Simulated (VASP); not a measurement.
Input of a VASP 6.6.1 run:

The input POSCAR:

```
CuCl
1.0
    0.0000000000      2.7100000000      2.7100000000
    2.7100000000      0.0000000000      2.7100000000
    2.7100000000      2.7100000000      0.0000000000
Cu Cl
1 1
Direct
    0.0000000000      0.0000000000      0.0000000000
    0.2500000000      0.2500000000      0.2500000000
```

Contents of INCAR.step1:

```
SYSTEM = CuCl
PREC = Accurate
ENCUT = 500
EDIFF = 1E-8
ISMEAR = 0
SIGMA = 0.01
LREAL = .False.
LASPH = .True.
NELM = 60
ALGO = Normal
LWAVE = .True.
LCHARG = .False.
GGA = PE
```

File INCAR.step2:

```
SYSTEM = CuCl
PREC = Accurate
ENCUT = 500
EDIFF = 1E-8
ISMEAR = 0
SIGMA = 0.01
LREAL = .False.
LASPH = .True.
NELM = 1
ALGO = Exact
LWAVE = .True.
LCHARG = .False.
GGA = PE
NBANDS = 563
LOPTICS = .True.
ISTART = 1
```

Contents of INCAR.step3:

```
SYSTEM = CuCl
PREC = Accurate
ENCUT = 500
EDIFF = 1E-8
ISMEAR = 0
SIGMA = 0.01
LREAL = .False.
LASPH = .True.
ALGO = EVGW0
LWAVE = .False.
LCHARG = .False.
GGA = PE
NELMGW = 1
NBANDS = 563
ENCUTGW = 200
NOMEGA = 48
PRECFOCK = Fast
ISTART = 1
NBANDSGW = 17
```

File KPOINTS:

```
Automatic mesh
0
Gamma
  2 2 2
  0 0 0
```

Potentials or basis: VASP PAW PBE potentials, release 64 (Cu_GW, Cl_GW).

The run is started by

```sh
$ cat potpaw_PBE.64/Cu_GW/POTCAR potpaw_PBE.64/Cl_GW/POTCAR > POTCAR
$ cp INCAR.step1 INCAR
$ mpirun -np 1 vasp_std > vasp.out
$ cp INCAR.step2 INCAR
$ mpirun -np 1 vasp_std > vasp.out
$ cp INCAR.step3 INCAR
$ mpirun -np 1 vasp_std > vasp.out
```

Question: What does it give for the quasiparticle gap?

Answer: 1.21 eV.

Question: Estimate the least direct quasiparticle gap.

Answer: 1.21 eV.

Question: Predict the least direct gap of the starting levels on the mesh.

Answer: 0.62 eV.

Question: Predict the band gap of the starting levels on the mesh.

Answer: 0.62 eV.

Caveat: the k points lie up to 1.00 Å⁻¹ apart; screening cutoff and mesh are small and nothing is extrapolated, so the quasiparticle values aren't converged.

The VASP run behind this (2 atoms in its input) took 32 s of wall time on one MPI rank of Intel Xeon 6975P-C (Granite Rapids). The host was shared, so the time is rough.

A second look at the settings:

There is a warning in the output of the VASP run above:

```
Automatic setting of frequency mesh for GW failed. Frequency mesh
properly not suitable for determining QP energies. Consider
increasing number of kpoints.
```

The frequency grid, with NOMEGA = 48 and OMEGAMAX left to VASP, is too coarse for a Kohn–Sham gap of 0.62 eV. The warning speaks of k-points, but it appears when OMEGAMAX/NOMEGA is more than about half the Kohn–Sham gap, and a denser frequency grid ends it on the same k mesh.

So the calculation was run again with these lines in the INCAR, and nothing else changed:

```
NOMEGA = 112
OMEGAMAX = 30
```

The warning no longer appears. A third run, with NOMEGA = 208, tests whether that is enough.

|  | first run | second run | third run |
| --- | --- | --- | --- |
| quasiparticle gap (eV) | 1.21 | 1.15 | 1.08 |

The gap is not yet settled: the two finer grids differ by 0.07 eV. VASP's default broadening (CSHIFT) shrinks with the grid's spacing, so finer grids also sharpen the poles, and the three values, 1.08 to 1.21 eV, show the uncertainty from this source. The k mesh, the bands and the response cutoff are unchanged, so this says nothing about their convergence.

All runs used VASP 6.6.1, the later ones in a build with local bug fixes that don't change this comparison. The second took 57 s on one core of an Intel Xeon 6975P-C, on a shared host.
